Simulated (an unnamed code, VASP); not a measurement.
## MoSe2 in two plane-wave programs

Wanted: the spread between two codes on one cell, functional and k mesh. The cell is taken from a series of runs on this material, whose earlier steps may have relaxed, scaled, displaced or heated it; both programs get it as it stands.

Calculated with the unnamed code; plane waves, with VASP 6.6.1 beside it; PBEsol.

### 1. Starting point

The cell holds 3 atoms: 1 Mo and 2 Se. Its edges and angles: a = 3.281 Å, b = 3.281 Å, c = 29.927 Å, α = 90.0°, β = 90.0°, γ = 120.0°. Vacuum lies along c.

### 2. VASP: zone-centre phonons, PBEsol

Second derivatives magnify differences that forces hide, and they need a tight electronic threshold.

Lines of VASP's logs that name or quote its potential files are left out.

Contents of INCAR:

```
SYSTEM = MoSe2
PREC = Accurate
ENCUT = 500
EDIFF = 1E-08
NELM = 120
ISMEAR = 1
SIGMA = 0.2
LREAL = .FALSE.
ALGO = Normal
GGA = PS
NBANDS = 19
LASPH = .TRUE.
LORBIT = 11
LWAVE = .FALSE.
LCHARG = .FALSE.
ISIF = 2
LDIPOL = .TRUE.
IDIPOL = 3
DIPOL = 0.5 0.5 0.334
LVHAR = .TRUE.
IBRION = 8
GGA_COMPAT = .FALSE.
NELMDL = -8
KPAR = 2
```

Contents of POSCAR:

```
MoSe2
1.0
    3.2812242276      0.0000000000      0.0000000000
   -1.6406121138      2.8416235366      0.0000000000
    0.0000000000      0.0000000000     29.9272000000
Mo Se
1 2
Direct
    0.0000000000      0.0000000000      0.3341441899
    0.3333333333      0.6666666667      0.3907818815
    0.6666666667      0.3333333333      0.2775064983
```

Contents of KPOINTS:

```
Automatic mesh
0
Gamma
15 15 1
0 0 0
```

Potentials, in the order of the species: Mo_sv and Se (PBE family, release 64).

Launch:

```console
> mpirun -np 2 vasp_std
```

Numbers of over 12 decimals in the logs are rounded to 6 here.

Log:

```text
[banner, memory and clock lines left out]
running    2 mpi-ranks, on    1 nodes
 distrk:  each k-point on    1 cores,    2 groups
 distr:  one band on    1 cores,    1 groups

 POSCAR found type information on POSCAR MoSe
 POSCAR found :  2 types and       3 ions
|                                                                             |
|               ----> ADVICE to this user running VASP <----                  |
|                                                                             |
|     You enforced a specific xc type in the INCAR file but a different       |
|     [... a line on the potential file left out ...]
|     I HOPE YOU KNOW WHAT YOU ARE DOING!                                     |
|                                                                             |

 LDA part: xc-table for (Slater+PW92), standard interpolation
 POSCAR, INCAR and KPOINTS ok, starting setup
 FFT: planning ... GRIDC
 FFT: planning ... GRID_SOFT
 FFT: planning ... GRID
 WAVECAR not read
 entering main loop
       N       E                     dE             d eps       ncg     rms          rms(c)
DAV:   1     0.144137957425E+03    0.14414E+03   -0.12436E+04  1450   0.988E+02
DAV:   2    -0.960194427154E+01   -0.15374E+03   -0.15093E+03  1489   0.206E+02
DAV:   3    -0.218308740427E+02   -0.12229E+02   -0.12131E+02  1394   0.534E+01
DAV:   4    -0.219764287102E+02   -0.14555E+00   -0.14485E+00  1371   0.623E+00
DAV:   5    -0.219784251831E+02   -0.19965E-02   -0.19938E-02  1345   0.722E-01
DAV:   6    -0.219784690054E+02   -0.43822E-04   -0.43822E-04  1349   0.106E-01
DAV:   7    -0.219784703531E+02   -0.13478E-05   -0.13472E-05  1359   0.168E-02
DAV:   8    -0.219784704015E+02   -0.48386E-07   -0.48489E-07  1377   0.302E-03    0.180E+01
DAV:   9    -0.214355760622E+02    0.54289E+00   -0.11671E+01  1038   0.182E+01    0.568E+00
DAV:  10    -0.212936235425E+02    0.14195E+00   -0.10268E+01  1078   0.155E+01    0.582E+00
DAV:  11    -0.208662146493E+02    0.42741E+00   -0.22860E+00  1077   0.762E+00    0.106E+00
DAV:  12    -0.208648717065E+02    0.13429E-02   -0.68629E-02  1171   0.157E+00    0.650E-01
DAV:  13    -0.208624215581E+02    0.24501E-02   -0.12546E-02  1147   0.691E-01    0.121E-01
DAV:  14    -0.208620701342E+02    0.35142E-03   -0.51188E-04  1314   0.136E-01    0.549E-02
[...]
DAV:  23    -0.208626605841E+02   -0.70305E-05   -0.19028E-07  1100   0.114E-03    0.309E-04
DAV:  24    -0.208626640099E+02   -0.34257E-05   -0.70256E-08  1189   0.711E-04    0.115E-04
DAV:  25    -0.208626658303E+02   -0.18205E-05   -0.29858E-08  1076   0.439E-04    0.120E-04
DAV:  26    -0.208626661124E+02   -0.28210E-06   -0.12850E-09   958   0.147E-04    0.361E-05
DAV:  27    -0.208626662319E+02   -0.11947E-06    0.13953E-10   798   0.111E-04    0.300E-05
DAV:  28    -0.208626662443E+02   -0.12383E-07    0.86856E-10   763   0.412E-05    0.105E-05
DAV:  29    -0.208626662544E+02   -0.10086E-07    0.88275E-10   708   0.249E-05    0.261E-06
DAV:  30    -0.208626662560E+02   -0.15843E-08    0.93096E-10   645   0.115E-05
   1 F= -.20862666E+02 E0= -.20862707E+02  d E =0.121632E-03
 Linear response reoptimize wavefunctions to high precision
DAV:   1    -0.208626662569E+02   -0.95997E-09    0.92922E-10   730   0.671E-06
DAV:   2    -0.208626662569E+02   -0.90949E-11    0.94065E-10   657   0.227E-06
 Linear response DOF=           4
 Linear response progress:
  Degree of freedom:   1/  4
       N       E                     dE             d eps       ncg     rms          rms(c)
RMM:   1    -0.775074393594E+00   -0.77507E+00    0.38179E+00  2621   0.207E+01
RMM:   2    -0.572662634776E+00    0.20241E+00   -0.29152E-01  3674   0.371E+00    0.120E-01
RMM:   3    -0.572632578632E+00    0.30056E-04   -0.52629E-03  4801   0.488E-01    0.617E-02
RMM:   4    -0.571841087114E+00    0.79149E-03   -0.50728E-04  5341   0.144E-01    0.235E-02
RMM:   5    -0.571657808930E+00    0.18328E-03   -0.80441E-05  5473   0.455E-02    0.525E-03
RMM:   6    -0.571695052187E+00   -0.37243E-04   -0.13114E-05  5236   0.153E-02    0.293E-03
RMM:   7    -0.571710571532E+00   -0.15519E-04   -0.12235E-05  5114   0.700E-03    0.122E-03
RMM:   8    -0.571737171096E+00   -0.26600E-04   -0.49699E-06  4886   0.406E-03    0.482E-04
RMM:   9    -0.571732423105E+00    0.47480E-05   -0.28017E-06  5111   0.180E-03    0.736E-05
RMM:  10    -0.571732457849E+00   -0.34744E-07   -0.15648E-06  5811   0.835E-04    0.544E-05
RMM:  11    -0.571733921782E+00   -0.14639E-05   -0.15618E-06  5115   0.505E-04    0.138E-05
RMM:  12    -0.571734103150E+00   -0.18137E-06   -0.11148E-06  5841   0.264E-04    0.113E-05
RMM:  13    -0.571734369353E+00   -0.26620E-06   -0.76427E-07  5390   0.158E-04    0.677E-06
RMM:  14    -0.571734646422E+00   -0.27707E-06   -0.69204E-07  5366   0.103E-04    0.182E-06
RMM:  15    -0.571734581946E+00    0.64476E-07   -0.26435E-07  5243   0.558E-05    0.220E-06
RMM:  16    -0.571734649915E+00   -0.67969E-07   -0.20731E-07  5366   0.362E-05    0.658E-07
RMM:  17    -0.571734665474E+00   -0.15558E-07   -0.10733E-07  5699   0.219E-05    0.524E-07
RMM:  18    -0.571734712266E+00   -0.46792E-07   -0.79690E-08  5183   0.161E-05    0.900E-07
RMM:  19    -0.571734682045E+00    0.30221E-07   -0.45530E-08  4119   0.101E-05    0.406E-07
RMM:  20    -0.571734692239E+00   -0.10194E-07   -0.31802E-08  3393   0.625E-06    0.200E-07
RMM:  21    -0.571734688933E+00    0.33060E-08   -0.21108E-08  2821   0.432E-06    0.395E-07
 first order change of Fermi-energy   0.78785E-03
 force on displaced ion       1 direction 1 :  -7.763   0.000   0.000
 Linear response progress:
  Degree of freedom:   2/  4
       N       E                     dE             d eps       ncg     rms          rms(c)
RMM:   1    -0.915132909547E+00   -0.91513E+00    0.45094E+00  1288   0.205E+01
RMM:   2    -0.744765289596E+00    0.17037E+00   -0.29811E-01  1683   0.354E+00    0.508E-01
RMM:   3    -0.721636888540E+00    0.23128E-01   -0.11936E-01  1931   0.119E+00    0.388E-01
RMM:   4    -0.709048781992E+00    0.12588E-01   -0.94778E-03  1767   0.406E-01    0.106E-01
RMM:   5    -0.708747990398E+00    0.30079E-03   -0.20519E-03  1976   0.163E-01    0.436E-02
RMM:   6    -0.708996279777E+00   -0.24829E-03   -0.17037E-04  2018   0.534E-02    0.267E-02
RMM:   7    -0.709227813268E+00   -0.23153E-03   -0.64550E-05  1981   0.345E-02    0.819E-03
RMM:   8    -0.709276780086E+00   -0.48967E-04   -0.96150E-06  2166   0.124E-02    0.562E-03
RMM:   9    -0.709462921373E+00   -0.18614E-03   -0.13889E-05  1833   0.122E-02    0.251E-03
RMM:  10    -0.709545046513E+00   -0.82125E-04   -0.41005E-06  1974   0.644E-03    0.154E-03
RMM:  11    -0.709603918958E+00   -0.58872E-04   -0.80775E-06  1897   0.640E-03    0.976E-04
RMM:  12    -0.709610859670E+00   -0.69407E-05   -0.70198E-07  2178   0.175E-03    0.565E-04
RMM:  13    -0.709614688405E+00   -0.38287E-05   -0.32730E-06  1982   0.277E-03    0.287E-04
RMM:  14    -0.709611279205E+00    0.34092E-05    0.62799E-07  2002   0.813E-04    0.221E-04
[...]
RMM:  18    -0.709589321760E+00    0.16473E-05    0.11698E-08  2002   0.106E-04    0.928E-06
RMM:  19    -0.709588765074E+00    0.55669E-06   -0.44986E-08  1981   0.617E-05    0.101E-05
RMM:  20    -0.709588812815E+00   -0.47741E-07   -0.29852E-08  2004   0.364E-05    0.300E-06
RMM:  21    -0.709589141324E+00   -0.32851E-06   -0.70809E-09  2041   0.185E-05    0.311E-06
RMM:  22    -0.709589441705E+00   -0.30038E-06    0.25985E-09  1930   0.119E-05    0.175E-06
RMM:  23    -0.709589728128E+00   -0.28642E-06   -0.36083E-09  1822   0.891E-06    0.123E-06
RMM:  24    -0.709589812860E+00   -0.84732E-07   -0.80616E-09  1827   0.533E-06    0.451E-07
RMM:  25    -0.709589829732E+00   -0.16872E-07   -0.12836E-10  1684   0.309E-06    0.907E-08
 first order change of Fermi-energy   0.33932E+00
 force on displaced ion       1 direction 3 :   0.000   0.000 -50.041
 Linear response progress:
  Degree of freedom:   3/  4
       N       E                     dE             d eps       ncg     rms          rms(c)
RMM:   1    -0.756262097859E-01   -0.75626E-01   -0.18935E-02 10513   0.130E+00
RMM:   2    -0.692995984420E-01    0.63266E-02   -0.71646E-03  7166   0.393E-01    0.825E-02
RMM:   3    -0.694699564591E-01   -0.17036E-03   -0.48466E-04  7353   0.766E-02    0.488E-02
RMM:   4    -0.696427356118E-01   -0.17278E-03   -0.77842E-05  7391   0.428E-02    0.606E-03
RMM:   5    -0.696141819213E-01    0.28554E-04   -0.30718E-06  7621   0.100E-02    0.223E-03
RMM:   6    -0.696082190511E-01    0.59629E-05    0.79451E-09  8198   0.318E-03    0.933E-04
RMM:   7    -0.696092895742E-01   -0.10705E-05   -0.14099E-07  7450   0.903E-04    0.516E-04
RMM:   8    -0.696097027444E-01   -0.41317E-06   -0.66615E-08  7146   0.531E-04    0.912E-05
RMM:   9    -0.696096548462E-01    0.47898E-07    0.10681E-08  8445   0.149E-04    0.418E-05
RMM:  10    -0.696096770534E-01   -0.22207E-07    0.82319E-09  7773   0.361E-05    0.217E-05
RMM:  11    -0.696097580135E-01   -0.80960E-07    0.54239E-10  7690   0.290E-05    0.432E-06
RMM:  12    -0.696097576166E-01    0.39697E-09    0.14974E-09  7972   0.770E-06    0.186E-06
 first order change of Fermi-energy   0.21536E-03
 force on displaced ion       2 direction 1 :  -5.392   0.002   0.004
 Linear response progress:
  Degree of freedom:   4/  4
       N       E                     dE             d eps       ncg     rms          rms(c)
RMM:   1    -0.173963063928E+00   -0.17396E+00   -0.14202E-01  2650   0.195E+00
RMM:   2    -0.127499962374E+00    0.46463E-01   -0.18930E-02  1744   0.704E-01    0.321E-01
RMM:   3    -0.123235472071E+00    0.42645E-02   -0.22993E-02  1774   0.469E-01    0.270E-01
RMM:   4    -0.120492998327E+00    0.27425E-02   -0.18083E-03  1567   0.175E-01    0.126E-01
RMM:   5    -0.120582391165E+00   -0.89393E-04   -0.47853E-04  1628   0.976E-02    0.569E-02
RMM:   6    -0.120653698884E+00   -0.71308E-04   -0.72553E-05  1623   0.478E-02    0.141E-02
RMM:   7    -0.120768047002E+00   -0.11435E-03   -0.13412E-05  1801   0.163E-02    0.663E-03
RMM:   8    -0.120856804807E+00   -0.88758E-04   -0.37614E-06  1673   0.788E-03    0.207E-03
RMM:   9    -0.120896255781E+00   -0.39451E-04   -0.12402E-06  1684   0.366E-03    0.138E-03
RMM:  10    -0.120962793142E+00   -0.66537E-04   -0.18428E-06  1684   0.415E-03    0.947E-04
RMM:  11    -0.120974595872E+00   -0.11803E-04   -0.50711E-07  1715   0.197E-03    0.400E-04
RMM:  12    -0.120983112116E+00   -0.85162E-05   -0.40604E-07  1752   0.127E-03    0.235E-04
RMM:  13    -0.120984256762E+00   -0.11446E-05   -0.20261E-07  1866   0.107E-03    0.129E-04
RMM:  14    -0.120984054253E+00    0.20251E-06   -0.18684E-07  1808   0.521E-04    0.603E-05
[...]
RMM:  18    -0.120979150730E+00    0.35453E-06   -0.51962E-09  1793   0.348E-05    0.418E-06
RMM:  19    -0.120979015897E+00    0.13483E-06    0.10998E-08  1769   0.248E-05    0.249E-06
RMM:  20    -0.120979029191E+00   -0.13294E-07    0.15656E-08  1704   0.115E-05    0.135E-06
RMM:  21    -0.120979108876E+00   -0.79684E-07   -0.95481E-10  1558   0.563E-06    0.862E-07
RMM:  22    -0.120979217406E+00   -0.10853E-06    0.31660E-09  1512   0.445E-06    0.721E-07
RMM:  23    -0.120979285561E+00   -0.68155E-07    0.83400E-10  1510   0.323E-06    0.435E-07
RMM:  24    -0.120979315485E+00   -0.29923E-07    0.16650E-09  1381   0.231E-06    0.129E-07
RMM:  25    -0.120979315828E+00   -0.34329E-09    0.14150E-09  1032   0.153E-06    0.791E-08
 first order change of Fermi-energy  -0.36886E+00
 force on displaced ion       2 direction 3 :   0.000  -0.000  -5.487
 Linear response finished
```

From OUTCAR (step 2):

```text
ion  position               nearest neighbor table
   1  0.000  0.000  0.334-   2 2.54   3 2.54   2 2.54   3 2.54   2 2.54   3 2.54
   2  0.333  0.667  0.391-   1 2.54   1 2.54   1 2.54
   3  0.667  0.333  0.278-   1 2.54   1 2.54   1 2.54

  LATTYP: Found a hexagonal cell.
 ALAT       =     3.2812242276
 C/A-ratio  =     9.1207421146

 Subroutine GETGRP returns: Found 12 space group operations
 (whereof  6 operations were pure point group operations)

The static configuration has the point symmetry C_3v.
 The point group associated with its full space group is D_3d.

 Found     27 irreducible k-points:

   k-points           NKPTS =     27   k-points in BZ     NKDIM =     27   number of bands    NBANDS=     19

   dimension x,y,z NGX =    24 NGY =   24 NGZ =  224
   dimension x,y,z NGXF=    48 NGYF=   48 NGZF=  448

   ENCUT  =  500.0 eV  36.75 Ry    6.06 a.u.   5.98  5.98 54.56*2*pi/ulx,y,z

   NELECT =      26.0000    total number of electrons

 k-points in reciprocal lattice and weights: Automatic mesh
   0.00000000  0.00000000  0.00000000       0.004
   0.06666667  0.00000000  0.00000000       0.027
   0.13333333  0.00000000  0.00000000       0.027
   0.20000000  0.00000000  0.00000000       0.027
   0.26666667  0.00000000  0.00000000       0.027
   0.33333333  0.00000000  0.00000000       0.027
   0.40000000  0.00000000  0.00000000       0.027
   0.46666667  0.00000000  0.00000000       0.027
   0.06666667  0.06666667  0.00000000       0.027
[...]
0.33333333  0.26666667  0.00000000       0.053
   0.33333333  0.33333333  0.00000000       0.009

 dipolmoment           0.000000      0.000000     -0.000000 electrons x Angstroem

 average (electrostatic) potential at core
       1 -84.2668       2 -60.8750       3 -60.8750

  Total       -1.0643593     -1.0643593      0.1333111      0.0000000      0.0000000      0.0000000
  in kB       -6.1112536     -6.1112536      0.7654348      0.0000000      0.0000000      0.0000000
  external PRESSURE =      -3.8190241 kB  Pullay stress =       0.0000000 kB

  energy-cutoff  :      500.00
  volume of cell :      279.04
      direct lattice vectors                 reciprocal lattice vectors
     3.281224228  0.000000000  0.000000000     0.304764299  0.175955750  0.000000000
    -1.640612114  2.841623537  0.000000000     0.000000000  0.351911500  0.000000000
     0.000000000  0.000000000 29.927200000     0.000000000  0.000000000  0.033414419

 POSITION                                       TOTAL-FORCE (eV/Angst)
 -----------------------------------------------------------------------------------
      0.00000      0.00000     10.00000        -0.000000     -0.000000      0.000000
     -0.00000      1.89442     11.69501         0.000000      0.000000      0.041762
      1.64061      0.94721      8.30499        -0.000000      0.000000     -0.041762
 -----------------------------------------------------------------------------------
    total drift:                               -0.000000      0.000000     -0.000027

 Eigenvectors and eigenvalues of the dynamical matrix
 ----------------------------------------------------

   1 f  =   11.829314 THz    74.325774 2PiTHz  394.583451 cm-1    48.922091 meV
             X         Y         Z           dx          dy          dz
      0.000000  0.000000 10.000000     0.000000    0.000000    0.960893
     -0.000000  1.894416 11.695008     0.000000    0.000000   -0.195811
      1.640612  0.947208  8.304992    -0.000000   -0.000000   -0.195811

   2 f  =    6.635065 THz    41.689343 2PiTHz  221.321944 cm-1    27.440411 meV
             X         Y         Z           dx          dy          dz
      0.000000  0.000000 10.000000     0.000000    0.000000   -0.000000
     -0.000000  1.894416 11.695008     0.000000    0.000000   -0.707107
      1.640612  0.947208  8.304992    -0.000000   -0.000000    0.707107

   3 f  =    5.635747 THz    35.410443 2PiTHz  187.988287 cm-1    23.307567 meV
             X         Y         Z           dx          dy          dz
      0.000000  0.000000 10.000000    -0.789085    0.000003   -0.000000
     -0.000000  1.894416 11.695008     0.434365   -0.000002    0.000000
      1.640612  0.947208  8.304992     0.434365   -0.000002    0.000000

   4 f  =    5.635747 THz    35.410443 2PiTHz  187.988287 cm-1    23.307567 meV
             X         Y         Z           dx          dy          dz
      0.000000  0.000000 10.000000     0.000003    0.789085   -0.000000
     -0.000000  1.894416 11.695008    -0.000002   -0.434365    0.000000
      1.640612  0.947208  8.304992    -0.000002   -0.434365   -0.000000

   5 f  =    4.625273 THz    29.061446 2PiTHz  154.282493 cm-1    19.128583 meV
             X         Y         Z           dx          dy          dz
      0.000000  0.000000 10.000000    -0.000000    0.000000    0.000000
     -0.000000  1.894416 11.695008     0.707107    0.000004   -0.000000
      1.640612  0.947208  8.304992    -0.707107   -0.000004   -0.000000

   6 f  =    4.625273 THz    29.061446 2PiTHz  154.282493 cm-1    19.128583 meV
             X         Y         Z           dx          dy          dz
      0.000000  0.000000 10.000000    -0.000000    0.000000    0.000000
     -0.000000  1.894416 11.695008     0.000004   -0.707107   -0.000000
      1.640612  0.947208  8.304992    -0.000004    0.707107    0.000000

   7 f/i=    0.003367 THz     0.021157 2PiTHz    0.112321 cm-1     0.013926 meV
             X         Y         Z           dx          dy          dz
      0.000000  0.000000 10.000000    -0.248853    0.561621    0.000000
     -0.000000  1.894416 11.695008    -0.226038    0.510131    0.000000
      1.640612  0.947208  8.304992    -0.226038    0.510131    0.000000

   8 f/i=    0.003367 THz     0.021157 2PiTHz    0.112321 cm-1     0.013926 meV
             X         Y         Z           dx          dy          dz
      0.000000  0.000000 10.000000    -0.561621   -0.248853    0.000000
     -0.000000  1.894416 11.695008    -0.510131   -0.226038   -0.000000
      1.640612  0.947208  8.304992    -0.510131   -0.226038   -0.000000

   9 f/i=    4.745236 THz    29.815199 2PiTHz  158.284044 cm-1    19.624712 meV
             X         Y         Z           dx          dy          dz
      0.000000  0.000000 10.000000     0.000000    0.000000   -0.276919
     -0.000000  1.894416 11.695008     0.000000    0.000000   -0.679454
      1.640612  0.947208  8.304992     0.000000    0.000000   -0.679454

 ELASTIC MODULI CONTR FROM IONIC RELAXATION (kBar)
 Direction    XX          YY          ZZ          XY          YZ          ZX
 --------------------------------------------------------------------------------
 XX        -148.1963    -88.1916   -243.9546      0.0000     83.4630     -0.0000
 YY         -88.1916   -148.1963   -243.9546     -0.0000    -83.4630      0.0000
 ZZ        -243.9546   -243.9546   -503.5270      0.0000     -0.0000     -0.0000
 XY           0.0000     -0.0000      0.0000    -30.0024     -0.0000     77.9323
 YZ          83.4630    -83.4630     -0.0000     -0.0000   -232.1839      0.0000
 ZX          -0.0000      0.0000     -0.0000     77.9323      0.0000   -202.4320
 --------------------------------------------------------------------------------

 vacuum level on the upper side and lower side of the slab         2.471         2.471
```

This run has no spin polarisation, so a moment on Mo, if there is one, isn't seen. Energies printed during the response cycles are not total energies of the cell. The PAW data sets were made with PBE, which is usual practice but a small mismatch for other functionals.

### Rerun: the dipole correction in a response run

The input of VASP's phonon run in step 2 combines linear response (IBRION = 8) with the dipole correction (LDIPOL). VASP doesn't warn of that, but in this version the combination can spoil the modes that move atoms along the normal. The modes show it: a free slab can be moved in any direction at no cost, so three of them must be zero, yet only two lie within 10 cm⁻¹ of zero.

The rerun leaves the dipole correction out. Changes to INCAR:

```diff
-LDIPOL = .TRUE.
-IDIPOL = 3
-DIPOL = 0.5 0.5 0.334
-LVHAR = .TRUE.
-KPAR = 2
+KPAR = 4
```

KPAR shares the k points among the ranks. Before and after:

| run | LDIPOL |
| --- | --- |
| first run | on |
| rerun | off |
| finite displacements | on |

The modes in cm⁻¹, with imaginary ones negative and each column sorted, so that a row need not be the same vibration throughout:

| no. | first run | rerun | finite displacements |
| --- | --- | --- | --- |
| 1 | -158.3 | -0.1 | -0.2 |
| 2 | -0.1 | -0.1 | -0.2 |
| 3 | -0.1 | -0.1 | 0.0 |
| 4 | 154.3 | 154.3 | 154.2 |
| 5 | 154.3 | 154.3 | 154.2 |
| 6 | 188.0 | 188.0 | 188.0 |
| 7 | 188.0 | 188.0 | 188.0 |
| 8 | 221.3 | 221.1 | 221.1 |
| 9 | 394.6 | 298.8 | 298.9 |

Finite displacements (IBRION = 6) are an independent check, and do work with the dipole correction. Row by row, the rerun and that check differ by at most 0.2 cm⁻¹. The first run was on 2 MPI ranks of Intel Xeon Platinum 8488C (Sapphire Rapids), shared host. The new runs used another build of VASP 6.6.1, on 4 MPI ranks of AMD EPYC (Zen 3) in a virtual machine, shared host.

Row by row, the first run and the rerun differ most at no. 1 (-158.3 against -0.1 cm⁻¹) and no. 9 (394.6 against 298.8 cm⁻¹). These values supersede the first ones. Other numbers and conclusions above still rest on the first settings, and may be off too.

(Part 1 of 2 ends here.)

[Lines on the potential files, build, host, timing and source positions are cut from VASP's logs without a mark.]

[Logs are printed without paths, hosts, clocks, repeated set-up lines and the standing remarks that a program may print on its own settings, such as how far it seeks lower states.]

[Hosts, paths, dates, database ids (printed as entryN), source tags and the programs' standing remarks are cut or masked in the printed files.]

[VASP runs that did not converge can be left out without a line of their own.]
